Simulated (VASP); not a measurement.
Here is a VASP 6.6.1 calculation.

The input INCAR:

```
SYSTEM = Mg5H2O6
PREC = Accurate
ENCUT = 520
EDIFF = 1E-8
ISMEAR = -1
SIGMA = 0.02
LREAL = .FALSE.
LASPH = .TRUE.
NELM = 120
ALGO = Normal
ISIF = 2
LWAVE = .FALSE.
LCHARG = .FALSE.
GGA = PS
LEFG = .TRUE.
NBANDS = 56
GGA_COMPAT = .FALSE.
```

File KPOINTS:

```
regular mesh
0
G
  8 8 2
  0 0 0
```

Contents of POSCAR:

```
Mg5H2O6
1.0
    3.0067254844      0.0000000000      0.0000000000
   -1.5033627422      2.6039006517      0.0000000000
    0.0000000000      0.0000000000     14.5381729901
Mg H O
5 2 6
Direct
    0.6666666667      0.3333333333      0.1669002200
    0.3333333333      0.6666666667      0.8330997800
    0.3333333333      0.6666666667      0.3339015700
    0.6666666667      0.3333333333      0.6660984300
    0.0000000000      0.0000000000      0.5000000000
    0.3333333333      0.6666666667      0.0276981800
    0.6666666667      0.3333333333      0.9723018200
    0.3333333333      0.6666666667      0.5830961400
    0.6666666667      0.3333333333      0.4169038600
    0.0000000000      0.0000000000      0.7494001900
    0.6666666667      0.3333333333      0.9062668200
    0.3333333333      0.6666666667      0.0937331800
    0.0000000000      0.0000000000      0.2505998100
```

Potentials or basis: VASP PAW PBE potentials, release 64 (Mg_sv, H, O).

Command:

```sh
$ cat potpaw_PBE.64/Mg_sv/POTCAR potpaw_PBE.64/H/POTCAR potpaw_PBE.64/O/POTCAR > POTCAR
$ mpirun -np 1 vasp_std > vasp.out
```

Question: Predict the band gap on the k mesh.

Answer: 4.13 eV.

Question: Estimate the largest force.

Answer: 0.634 eV/Å.

Electric field gradients, principal values (V/Å²):
```csv
atom,least,middle,greatest (by size)
1 Mg,-0.393,-0.424,0.816
2 Mg,-0.393,-0.424,0.816
3 Mg,-0.536,-0.568,1.104
4 Mg,-0.536,-0.568,1.104
5 Mg,-0.551,-0.582,1.133
6 H,-23.210,-23.214,46.424
7 H,-23.210,-23.214,46.424
8 O,1.950,1.957,-3.907
9 O,1.950,1.957,-3.907
10 O,3.136,3.142,-6.278
11 O,-65.614,-65.622,131.236
12 O,-65.614,-65.622,131.236
13 O,3.136,3.142,-6.278
```

Caveat: without QUAD_EFG the Cq values of the log hold for a quadrupole moment of 1 mb, not for the nuclei; the PAW data sets were made with another functional, which shifts forces and pressure a little. A k mesh can miss the band edges.

A closer look at the VASP input:

A setting needs another look in the VASP run above. ENCUT = 520 eV leaves little margin over the default cutoff (ENMAX) of the Mg_sv potential. An incomplete basis shows most in the stress, where it acts as a false pressure (Pulay stress), and so also in a relaxed cell. The usual choice for stresses is about 1.3 times the largest ENMAX.

So the calculation was run again with this line in the INCAR, and nothing else changed:

```
ENCUT = 650
```

|  | first run | second run |
| --- | --- | --- |
| pressure (GPa) | 0.23 | 1.23 |
| gap on the k mesh (eV) | 4.13 | 4.13 |
| largest force on an atom (eV/Å) | 0.634 | 0.628 |

With the change the pressure rises by 1.00 GPa. As far as this setting goes, the second run's values are the better ones. The other settings and the input cell are as before, and weren't tested.

Both runs used VASP 6.6.1, the later one in a build with local bug fixes that don't change this comparison. The second took 228 s on one core of an Intel Xeon Platinum 8375C, on a shared host.
